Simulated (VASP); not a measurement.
The system is HfBr.

```xyz
2
Lattice="0.0000 2.9236 2.9236 2.9236 0.0000 2.9236 2.9236 2.9236 0.0000" Properties=species:S:1:pos:R:3 pbc="T T T"
Hf    0.0000    0.0000    0.0000
Br    2.9236    2.9236    2.9236
```

```yaml
Program: VASP 6.6.1
Task: relaxation of cell and atoms
Functional: PBE
Potentials_or_basis: VASP PAW PBE potentials, release 64 (Hf_pv, Br)
Cutoff: 600 eV
k_mesh: 6 × 6 × 6
Occupations: gaussian, width 0.1 eV
Spin: no spin polarisation
```

At the start: pressure -6.8 GPa; volume 24.99 Å³/atom.

Task: Where does the relaxation end?

Result: Over 3 steps the energy falls by 90.8 meV/atom and the volume is 21.53 Å³/atom (-13.9 %); space group Fm-3m (No. 225, to 0.05 Å).

Step by step:
```tsv
step	energy change (eV)	largest force (eV/Å)	pressure (GPa)	volume (Å³)
1	0.0000	0.0000	-6.82	49.98
2	-0.1807	0.0000	0.72	42.68
3	-0.1815	0.0000	-0.02	43.06
```

Final structure:
```xyz
2
Lattice="0.0000 2.7819 2.7819 2.7819 0.0000 2.7819 2.7819 2.7819 0.0000" Properties=species:S:1:pos:R:3 pbc="T T T"
Hf    0.0000    0.0000    0.0000
Br    2.7819    2.7819    2.7819
```

Time and hardware: the PBE cell relaxation behind this (2 atoms in its input) took 15 s of wall time on one MPI rank of Intel Xeon 6975P-C (Granite Rapids). Command: `mpirun -np 1 vasp_std > vasp.out`. The host was shared with other jobs.

A closer look at the VASP input:

There is a warning in the output of the VASP run above:

```
Your highest band is occupied at some k-points! Unless you are
performing a calculation for an insulator or semiconductor, without
unoccupied bands, you have included TOO FEW BANDS!! Please increase
the parameter NBANDS in file INCAR to ensure that the highest band
is unoccupied at all k-points. It is always recommended to include
a few unoccupied bands to accelerate the convergence of
molecular-dynamics runs (even for insulators or semiconductors),
since the presence of unoccupied bands improves wavefunction
prediction and helps to suppress 'band-crossings'.
```

With 12 bands the highest one wasn't always empty. A run without an empty band can't tell whether further states should be occupied, and if they should, its results are off.

The run was repeated with this line in the INCAR, all else as before:

```
NBANDS = 18
```

The warning no longer appears.

|  | first run | second run |
| --- | --- | --- |
| energy per atom, σ → 0 (eV) | -5.2168 | -5.2202 |
| relaxed volume per atom (Å³) | 21.53 | 21.50 |

With the change the energy per atom falls by 0.0034 eV. As far as this setting goes, the second run's values are the better ones. But the second run ends far from its input cell, whose plane waves it kept, so it should be relaxed again from there. The other settings and the input cell are as before, and weren't tested.

Both runs used VASP 6.6.1, the later one in a build with local bug fixes that don't change this comparison. The second took 26 s on one core of an Intel Xeon 6975P-C, on a shared host.
